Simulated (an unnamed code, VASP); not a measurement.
# Cross-check of InAs between VASP and the unnamed code

Wanted: the spread between two codes on one cell, functional and k mesh. The cell is generated by rule, not measured, and may not be a known phase. The cell is taken from a series of VASP runs on this material, whose earlier steps may have relaxed, scaled or displaced it; both programs get it as it stands. Valence electrons are named where the data sets of a main pair hold unlike numbers.

Program: the unnamed code. Level of theory: plane waves, with VASP 6.6.1 beside it; PBEsol. Results are calculated unless marked as measured.

### 1. The starting structure

The structure is trigonal, space group R3m (No. 160). Conventional cell: a = 4.393 Å, b = 4.393 Å, c = 10.423 Å, α = 90.00°, β = 90.00°, γ = 120.00°. Nearest to In lie 4 As at 2.64 to 2.67 Å. As has 4 In at 2.64 to 2.67 Å nearest. Farther neighbours are not listed.

As a file:

```cif
data_structure
_symmetry_space_group_name_H-M 'P 1'
_symmetry_Int_Tables_number 1
_cell_length_a 4.3017
_cell_length_b 4.3017
_cell_length_c 4.3017
_cell_angle_alpha 61.417
_cell_angle_beta 61.417
_cell_angle_gamma 61.417
_cell_volume 58.08
loop_
_atom_site_label
_atom_site_type_symbol
_atom_site_fract_x
_atom_site_fract_y
_atom_site_fract_z
_atom_site_occupancy
In1 In 0.99821 0.99821 0.99821 1
As2 As 0.25179 0.25179 0.25179 1
```

### 2. The unnamed code: single point, PBEsol

The unnamed code runs on its default PAW (the set named soft_2) files.

A single point takes one fixed geometry, so differences don't come from the geometry; what else differs is listed under the comparison.

input.yaml reads:

```yaml
crystal:
  lattice:
    - [-0.065250495, 3.04139268, 3.04139268]
    - [3.04139268, -0.065250495, 3.04139268]
    - [3.04139268, 3.04139268, -0.065250495]
  atoms:
    - { symbol: In, position: [0.9982135057, 0.9982135057, 0.9982135057] }
    - { symbol: As, position: [0.2517864943, 0.2517864943, 0.2517864943] }
hamiltonian:
  xc: pbesol
  pseudopotentials: { kind: paw }
kpoints:
  mp_grid: { grid: [7, 7, 7] }
scf:
  occupations: { method: gaussian, width: 0.02 }
  n_extra_bands: 4
output:
  forces: true
  stress: true
  eigenvalues: true
```

On the command line:

```
$ dft run input.yaml --threads 2 --pin off --max-ram 4608MiB --backend cpu --events-out ev --progress --plain --runs-dir out
```

Numbers of over 12 decimals in the logs are rounded to 6 here.

The log of the run:

```text
scf.n_extra_bands = 4 over 14 filled bands (N_el = 28.0): the run solves 18 bands
Engine: dft, aarch64-unknown-linux-gnu
Pseudopotentials: kind: paw
Pseudopotential: In, paw, valence charge 13, recommended cutoff 420 eV (normal), In.paw
Pseudopotential: As, paw, valence charge 15, recommended cutoff 420 eV (normal), As.paw
Functional definition: PBEsol
  exchange = pbesol_x
  correlation = pbesol_c
Crystal: 2 atoms, lattice volume = 58.077 Å³
Basis set: ecut = 420 eV, 1163 PW (Γ), exchange–correlation on 60×60×60 points (8 copies of the dense FFT grid, shifted against one another)
Bands: 18, of which v1, the nominal top of the filled ones, is band 14 counted from 1 (13 counted from 0)
Symmetry: 6 space group operations
Space group: R3m (ITA 160), of the structure as read, at distance tolerance 3.9e-5 Å
k-points: 44 of 343 (time reversal used)
Non-local potential: In, projectors of the file, l = 0: 2, l = 1: 2, l = 2: 2, l = 3: 2
Non-local potential: As, projectors of the file, l = 0: 2, l = 1: 2, l = 2: 3, l = 3: 1
PAW form: soft (Blöchl's): semilocal exchange-correlation on the pseudo side does not see the compensation charge
PAW frozen core: In, regenerated for the run's functional, and the local potential with it (the file was generated under x = pbe(κ = 0.804, μ = 0.219515), c = pbe(β = 0.066725))
PAW frozen core: As, regenerated for the run's functional, and the local potential with it (the file was generated under x = pbe(κ = 0.804, μ = 0.219515), c = pbe(β = 0.066725))
PAW one-centre angular grid: In, 590 points (default); XC on 64 Gauss nodes
PAW one-centre angular grid: As, 590 points (default); XC on 64 Gauss nodes
Initial density: superposition of atomic densities (neutral atoms: chi_scale 0, normalization atom), corrected by the library's trained network
Initial wavefunctions: pseudopotential atomic-orbital guess
Functional: x = pbesol(κ = 0.804, μ = 0.123457), c = pbesol(β = 0.046)
SCF iter   1: F=—  HF=-10338.811466 eV  |F-HF|=—  |Δ(HF+E_count)|=         —  Δρ=4.31e-3  dr2=1.89e-2  ethr=1.77e-3  ⟨swp⟩=6.0  Hψ=3886  notcnv=0
preconditioner: auto → none  [insulator: Δε(μ)=0.196 eV  Ē_g=14.404 eV  σ=0.020 eV  W_gap=1.00  n_scr=14 (ndim 8)  ℏωp=20.7 eV  f_vac=0.117  D(μ)=0.00/eV (n_scr^D=0)  ε∞_Penn≈3.1]
SCF iter   2: F=—  HF=-10338.804329 eV  |F-HF|=—  |Δ(HF+E_count)|=   7.14e-3  Δρ=1.37e-3  dr2=9.85e-4  ethr=6.74e-5  ⟨swp⟩=2.4  Hψ=1529  notcnv=0
SCF iter   3: F=—  HF=-10338.804204 eV  |F-HF|=—  |Δ(HF+E_count)|=   1.25e-4  Δρ=4.63e-4  dr2=1.46e-4  ethr=3.52e-6  ⟨swp⟩=2.0  Hψ=1582  notcnv=0
SCF iter   4: F=—  HF=-10338.804238 eV  |F-HF|=—  |Δ(HF+E_count)|=   3.43e-5  Δρ=2.00e-4  dr2=1.58e-5  ethr=5.20e-7  ⟨swp⟩=2.0  Hψ=959  notcnv=0
SCF iter   5: F=—  HF=-10338.804252 eV  |F-HF|=—  |Δ(HF+E_count)|=   1.42e-5  Δρ=1.88e-5  dr2=1.39e-7  ethr=5.63e-8  ⟨swp⟩=2.0  Hψ=959  notcnv=0
SCF iter   6: F=-10338.804252 eV  HF=-10338.804252 eV  |F-HF|=9.14e-9  |Δ(HF+E_count)|=   2.03e-8  Δρ=4.43e-6  dr2=1.15e-8  ethr=3.57e-10  ⟨swp⟩=5.2  Hψ=3391  notcnv=0
SCF 1 converged in 6 iterations: F = -10338.804252 eV  dr2 = 1.15e-8
  greatest PAW one-centre occupation: 0.999 electrons in one spin orbital (limit 2), on the As atom at site 1 (counted from 0), in its partial waves of l = 2
SCF converged after 6 iterations
Free energy (F): -10338.804252 eV
Harris-Foulkes:  -10338.804252 eV  (|F-HF|=9.14e-9)
Internal energy: -10338.804252 eV  (E = F + TS)
E sigma→0 (E₀):  -10338.804252 eV
Fermi energy:    7.104083 eV
--- Per-component energies (eV) ---
  E_band       = -331.057922
  E_kinetic    = 345.876076
  E_local      = -3343.281123  (includes V_loc(G=0)·N_el)
  E_nonlocal   = -299.816949
  E_hartree    = 1608.516300
  E_xc         = -291.421418
  E_vxc        = -178.199967  (∫ρ·V_xc dr)
  E_paw        = -5877.609605  (= ΣΔE_a)
  E_vpaw       = -72.665129  (= ΣTr[D̂ρ^β])
  E_aug_tail   = 0.000034  (compensation charges beyond the density's cutoff)
  E_ewald      = -2482.269898
  E_core_change = 1.202331  (= ΣΔE_core)
  E_smearing   = -0.000000  (= −TS)
  E_closure    = 0.000000  (closes the sum)
  Σ components = -10338.804252   (vs F -10338.804252, Δ=0.00e0)
--- Forces (eV/Å), atoms counted from 1 ---
  atom   1  In    -0.00082507    -0.00082507    -0.00082507
  atom   2  As     0.00080336     0.00080336     0.00080336
  max |Σ_I F_I| component: 2.17e-5 eV/Å
--- Stress (GPa, compression-positive) ---
       -1.516881       0.694460       0.694460
        0.694460      -1.516881       0.694460
        0.694460       0.694460      -1.516881
  P = ⅓ Tr σ = -1.5169 GPa (-15.169 kbar)
--- Band table (eV; the first three rows and the last of 44) ---
  k-point 0: bands = [... 10 lower, -4.5127, 6.5085, 7.0082, 7.0082, 7.1986, 10.8150, 10.8150, 11.1354]
  k-point 1: bands = [... 10 lower, -4.3238, 4.8138, 6.7938, 6.9481, 8.0520, 11.0440, 11.1563, 11.4137]
  k-point 2: bands = [... 10 lower, -3.8268, 2.9402, 6.4096, 6.5447, 8.1290, 11.6274, 11.7333, 12.4027]
  k-point 43: bands = [... 10 lower, -2.9979, 1.6550, 4.9311, 5.8380, 8.6924, 11.1830, 12.0496, 13.9177]
```

The job ended after 3.8 s (2 threads of Arm Neoverse N1, shared host; peak memory 0.35 GiB; 7.2 s of CPU time).

In the SCF lines HF is the Harris–Foulkes energy and dr2 the Hartree energy of the density residual, in eV; the loop may stop once dr2 is under the threshold and the program's other checks hold. Hψ counts applications of the Hamiltonian.

The run ends at a pressure of -1.52 GPa, with forces up to 0.0014 eV/Å.

### 3. VASP: single point, PBEsol

The same cell, functional, mesh and smearing now go to VASP, with its own data sets.

Lines of VASP's logs that name or quote its potential files are left out.

INCAR reads:

```
SYSTEM = InAs
PREC = Accurate
ENCUT = 450
EDIFF = 1E-06
NELM = 100
ISMEAR = 0
SIGMA = 0.02
LREAL = .FALSE.
ALGO = Normal
GGA = PS
NBANDS = 14
LWAVE = .FALSE.
LCHARG = .FALSE.
KPAR = 4
```

POSCAR reads:

```
InAs
1.0
   -0.0652504950      3.0413926800      3.0413926800
    3.0413926800     -0.0652504950      3.0413926800
    3.0413926800      3.0413926800     -0.0652504950
In As
1 1
Direct
    0.9982135057      0.9982135057      0.9982135057
    0.2517864943      0.2517864943      0.2517864943
```

KPOINTS reads:

```
Automatic mesh
0
Gamma
7 7 7
0 0 0
```

KPOINTS_OPT reads:

```
Line mode
6
Line-mode
Reciprocal
  0.00000000   0.00000000   0.00000000
  0.02764701   0.02764701   0.02764701

  0.00000000   0.00000000   0.00000000
 -0.01748101   0.01748101  -0.00000000

  0.31000000   0.31000000   0.00000000
  0.50000000   0.50000000   0.00000000

  0.00000000   0.31000000   0.31000000
  0.00000000   0.50000000   0.50000000

  0.45000000   0.45000000   0.45000000
  0.50000000   0.50000000   0.50000000

  0.45000000   0.00000000   0.00000000
  0.50000000   0.00000000   0.00000000

  0.42500000   0.42500000   0.00000000
  0.42448075   0.44920263   0.02420263

  0.50000000   0.50000000   0.50000000
  0.48251899   0.51748101   0.50000000
```

The projector-augmented-wave data sets are In_d and As (PBE family, release 64).

On the command line:

```
$ mpirun -np 4 vasp_std
```

The log of the run:

```text
[banner, memory and clock lines left out]
running    4 mpi-ranks, on    1 nodes
 distrk:  each k-point on    1 cores,    4 groups
 distr:  one band on    1 cores,    1 groups

 POSCAR found type information on POSCAR InAs
 POSCAR found :  2 types and       2 ions
|                                                                             |
|               ----> ADVICE to this user running VASP <----                  |
|                                                                             |
|     You enforced a specific xc type in the INCAR file but a different       |
|     [... a line on the potential file left out ...]
|     I HOPE YOU KNOW WHAT YOU ARE DOING!                                     |
|                                                                             |

 LDA part: xc-table for (Slater+PW92), standard interpolation
 POSCAR, INCAR and KPOINTS ok, starting setup
 FFT: planning ... GRIDC
 FFT: planning ... GRID_SOFT
 FFT: planning ... GRID
 WAVECAR not read
 entering main loop
       N       E                     dE             d eps       ncg     rms          rms(c)
DAV:   1     0.109037288654E+03    0.10904E+03   -0.77636E+03  1238   0.124E+03
DAV:   2    -0.940614278074E+00   -0.10998E+03   -0.10610E+03  1298   0.294E+02
DAV:   3    -0.854582280713E+01   -0.76052E+01   -0.75670E+01  1616   0.817E+01
DAV:   4    -0.874270544649E+01   -0.19688E+00   -0.19678E+00  1430   0.152E+01
DAV:   5    -0.875132351878E+01   -0.86181E-02   -0.86179E-02  1824   0.269E+00    0.410E+00
DAV:   6    -0.849587278339E+01    0.25545E+00   -0.41534E-01  1878   0.122E+01    0.224E+00
DAV:   7    -0.846760412916E+01    0.28269E-01   -0.10731E-01  1642   0.343E+00    0.663E-01
DAV:   8    -0.846613353978E+01    0.14706E-02   -0.11924E-02  1514   0.141E+00    0.173E-01
DAV:   9    -0.846639908492E+01   -0.26555E-03   -0.89646E-04  1448   0.322E-01    0.100E-01
DAV:  10    -0.846646268700E+01   -0.63602E-04   -0.11666E-04  1892   0.147E-01    0.625E-02
DAV:  11    -0.846648254660E+01   -0.19860E-04   -0.59255E-05  1310   0.107E-01    0.470E-02
DAV:  12    -0.846648273650E+01   -0.18990E-06   -0.58112E-06  1268   0.234E-02
   1 F= -.84664827E+01 E0= -.84664827E+01  d E =-.101810E-13
 Start KPOINTS_OPT (optional k-point list driver)
k-point batch [1-44\48]
       N       E                     dE             ncg
DAV:   1     0.541868553026E+03   -0.16057E+05     1238
DAV:   2    -0.429846080854E+04   -0.48403E+04     1280
DAV:   3    -0.464418389395E+04   -0.34572E+03     1670
DAV:   4    -0.465320290803E+04   -0.90190E+01     1408
DAV:   5    -0.465357839827E+04   -0.37549E+00     1844
DAV:   6    -0.465359050906E+04   -0.12111E-01     1532
DAV:   7    -0.465359077439E+04   -0.26532E-03     1856
DAV:   8    -0.465359077802E+04   -0.36296E-05     1048
DAV:   9    -0.465359077833E+04   -0.31259E-06      868
k-point batch [45-48\48]
       N       E                     dE             ncg
DAV:   1     0.167781622363E+05   -0.20058E+04      112
DAV:   2     0.163357515101E+05   -0.44241E+03      130
DAV:   3     0.163052964656E+05   -0.30455E+02      142
DAV:   4     0.163043793760E+05   -0.91709E+00      154
DAV:   5     0.163043560919E+05   -0.23284E-01      162
DAV:   6     0.163043556408E+05   -0.45102E-03      160
DAV:   7     0.163043556227E+05   -0.18143E-04      156
DAV:   8     0.163043556226E+05   -0.13051E-06       98
```

OUTCAR, selected parts (step 3):

```text
ion  position               nearest neighbor table
   1  0.998  0.998  0.998-   2 2.64   2 2.67   2 2.67   2 2.67
   2  0.252  0.252  0.252-   1 2.64   1 2.67   1 2.67   1 2.67

  LATTYP: Found a trigonal (rhomboedric) cell.
 ALAT       =     4.3016736853
 COS(alpha) =     0.4784357426

 Subroutine GETGRP returns: Found  6 space group operations
 (whereof  6 operations were pure point group operations)

The static configuration has the point symmetry C_3v.

 Found     44 irreducible k-points:

   k-points           NKPTS =     44   k-points in BZ     NKDIM =     44   number of bands    NBANDS=     14

   dimension x,y,z NGX =    30 NGY =   30 NGZ =   30
   dimension x,y,z NGXF=    60 NGYF=   60 NGZF=   60

   ENCUT  =  450.0 eV  33.07 Ry    5.75 a.u.   7.44  7.44  7.44*2*pi/ulx,y,z

   NELECT =      18.0000    total number of electrons

 k-points in reciprocal lattice and weights: Automatic mesh
   0.00000000  0.00000000  0.00000000       0.003
   0.14285714  0.00000000  0.00000000       0.017
   0.28571429  0.00000000  0.00000000       0.017
   0.42857143  0.00000000  0.00000000       0.017
   0.14285714  0.14285714  0.00000000       0.017
   0.28571429  0.14285714 -0.00000000       0.035
   0.42857143  0.14285714  0.00000000       0.035
  -0.42857143  0.14285714  0.00000000       0.035
  -0.28571429  0.14285714 -0.00000000       0.035
[...]
0.42857143  0.42857143  0.42857143       0.006
  -0.42857143  0.42857143  0.42857143       0.017

 average (electrostatic) potential at core
       1 -96.8559       2 -49.9414

 E-fermi :   3.9258

 k-point     1 :       0.0000    0.0000    0.0000
  band No.  band energies     occupation
    ...
      5     -10.2434      2.00000
      6      -7.6887      2.00000
      7       3.3348      2.00000
      8       3.8298      2.00000
      9       3.8298      2.00000
     10       4.0216      0.00000
     11       7.6258      0.00000
     12       7.6258      0.00000
     13       7.9457      0.00000
     14      11.0571      0.00000

 k-point     2 :       0.1429    0.0000    0.0000
  band No.  band energies     occupation
    ...
      5     -10.2431      2.00000
      6      -7.4995      2.00000
      7       1.6350      2.00000
      8       3.6147      2.00000
      9       3.7703      2.00000
     10       4.8747      0.00000
     11       7.8582      0.00000
     12       7.9675      0.00000
     13       8.2246      0.00000
     14      12.0077      0.00000

 k-point     3 :       0.2857    0.0000    0.0000
  band No.  band energies     occupation
    ...
      5     -10.2403      2.00000
      6      -7.0015      2.00000
      7      -0.2425      2.00000
      8       3.2295      2.00000
      9       3.3658      2.00000
     10       4.9487      0.00000
     11       8.4388      0.00000
     12       8.5440      0.00000
     13       9.2220      0.00000
     14      11.9282      0.00000

  Total       -0.5133108     -0.5133108     -0.5133108      0.2532230      0.2532230      0.2532230
  in kB      -14.1608595    -14.1608595    -14.1608595      6.9857405      6.9857405      6.9857405
  external PRESSURE =     -14.1608595 kB  Pullay stress =       0.0000000 kB

  energy-cutoff  :      450.00
  volume of cell :       58.08
      direct lattice vectors                 reciprocal lattice vectors
    -0.065250495  3.041392680  3.041392680    -0.159200229  0.162690617  0.162690617
     3.041392680 -0.065250495  3.041392680     0.162690617 -0.159200229  0.162690617
     3.041392680  3.041392680 -0.065250495     0.162690617  0.162690617 -0.159200229

 POSITION                                       TOTAL-FORCE (eV/Angst)
 -----------------------------------------------------------------------------------
      6.00678      6.00678      6.00678        -0.001534     -0.001534     -0.001534
      1.51513      1.51513      1.51513         0.001534      0.001534      0.001534
 -----------------------------------------------------------------------------------
    total drift:                               -0.000366     -0.000366     -0.000366

  FREE ENERGIE OF THE ION-ELECTRON SYSTEM (eV)
  ---------------------------------------------------
  free  energy   TOTEN  =        -8.4664827365 eV

  energy  without entropy=       -8.4664827365  energy(sigma->0) =       -8.46648274

[... 3 further parts left out ...]
```

The gap is read at the computed k points alone, so it is an upper bound if they miss the band edges. The PAW data sets were made with PBE, which is usual practice but a small mismatch for other functionals.

### 4. Differences

Known differences besides the potentials themselves: the data sets hold 28 valence electrons in the unnamed code (on its default PAW (the set named soft_2) files) and 18 in VASP; the cutoff is 420 eV in the unnamed code and 450 eV in VASP; the unnamed code makes its cores anew for this functional, VASP keeps those of its PBE data sets; VASP leaves aspherical gradient terms in its spheres out (LASPH is not set), the unnamed code keeps them. Total energies have different zeros and are not compared.

The two programs side by side:

```
                                                     quantity  unnamed  VASP  difference
                                               pressure (GPa)   -1.52  -1.42       -0.10
gap as sampled (VASP's with further points off the mesh) (eV)   0.190  0.044      +0.147
```

The unnamed code's pressure holds a Pulay correction of 0.03 GPa; VASP's holds none.

### 5. Other set-ups

Further runs change the set-up of one program: the unnamed code's method, potentials or start, or VASP's data sets, cutoff or form of LDA. The table gives the unnamed code less VASP for each quantity, since a change that brings one quantity closer may part another.

```
                                        run  r.m.s. force difference (meV/Å)  pressure (GPa)  gap as sampled (VASP's with further points off the mesh) (eV)
                                   as above                             0.72           -0.10                                                           0.15
                       cores kept as stored                             0.62          -0.093                                                           0.15
         unnamed's all-electron LAPW method                             0.73          -0.092                                                           0.15
   unnamed's larger PAW set (cutoff 620 eV)                             0.67          -0.088                                                           0.15
norm-conserving potentials (cutoff 1143 eV)                             0.24          -0.013                                                           0.15
```

Wall times of the further runs, in the table's order: the unnamed code 3.7 s, the unnamed code 29 s, the unnamed code 10 s and the unnamed code 11 s, on 2 threads of Arm Neoverse N1, shared host.

### 6. Results

```yaml
difference_in_gap_as_sampled_vasp_s_with_further_points_off_the_mesh_single_point_pbesol: 0.15 eV
```

What this shows: The difference in gap as sampled (VASP's with further points off the mesh) is 0.15 eV (single point, PBEsol), beyond the 0.08 eV picked in this series as the mark of a large difference. The data sets hold unlike numbers of valence electrons (28 in the unnamed code and 18 in VASP), so part of the differences may come from the potentials. Single point, PBEsol, norm-conserving potentials (cutoff 1143 eV): r.m.s. force difference goes from 0.72 to 0.24 meV/Å; the difference in pressure goes from -0.10 to -0.013 GPa. 1 further pair of this series is not shown here. Such differences can come from data sets, numerical settings and the points named under the comparisons, not from the functional's error against experiment.

### Rerun: two gaps read on unlike k points

Besides its 7×7×7 mesh, VASP's single point in step 3 was given 48 more k points in KPOINTS_OPT, and its gap of 0.044 eV was read over all of them. It found its valence top at (-0.017, 0.017, 0), off the mesh. The unnamed code's gap is read on the mesh alone, so a comparison of the two mixes the programs' difference with one of sampling.

Below, "first run" is VASP's single point in step 3. The rerun leaves KPOINTS_OPT out, so that both programs see the same points.

Started by `mpirun -np 4 vasp_std`, the last run ends with:

```text
DAV:  10    -0.846646268659E+01   -0.63602E-04   -0.11666E-04  1892   0.147E-01    0.625E-02
DAV:  11    -0.846648254617E+01   -0.19860E-04   -0.59255E-05  1310   0.107E-01    0.470E-02
DAV:  12    -0.846648273609E+01   -0.18992E-06   -0.58112E-06  1268   0.234E-02
   1 F= -.84664827E+01 E0= -.84664827E+01  d E =-.101810E-13
```

The runs side by side:

| run | k mesh | extra k points | gap (eV) |
| --- | --- | --- | --- |
| first run | 7×7×7 | 48 | 0.044 |
| the same again | 7×7×7 | 48 | 0.044 |
| rerun | 7×7×7 | 0 | 0.192 |

The first run was on 4 MPI ranks of Intel Xeon 6975P-C (Granite Rapids), shared host. The later ones used another build of VASP 6.6.1, on AMD EPYC (Zen 4 and Zen 5) in virtual machines on shared hosts, so their times compare only roughly.

On the mesh alone VASP's gap is 0.192 eV. The first run's 0.044 eV is the better estimate of the gap itself, since it saw more of the zone, but only the rerun's can be set beside the unnamed code's (differences are the unnamed code less VASP):

| gap (eV) | unnamed code | VASP, first | VASP, rerun | difference, first | difference, rerun |
| --- | --- | --- | --- | --- | --- |
| PBEsol single point (step 3), the unnamed code on PAW | 0.190 | 0.044 | 0.192 | +0.147 | -0.001 |

For this pair, the last column replaces the difference in the gap given above, and any verdict drawn from it. Differences of the unnamed code's other runs from the same VASP gap shift by the same amount.

[Lines on the potential files, build, host, timing and source positions are cut from VASP's logs without a mark.]

[Logs are printed without paths, hosts, clocks, repeated set-up lines and the standing remarks that a program may print on its own settings, such as how far it seeks lower states.]

[Hosts, paths, dates, database ids (printed as entryN), source tags and the programs' standing remarks are cut or masked in the printed files.]

[VASP runs that did not converge can be left out without a line of their own.]
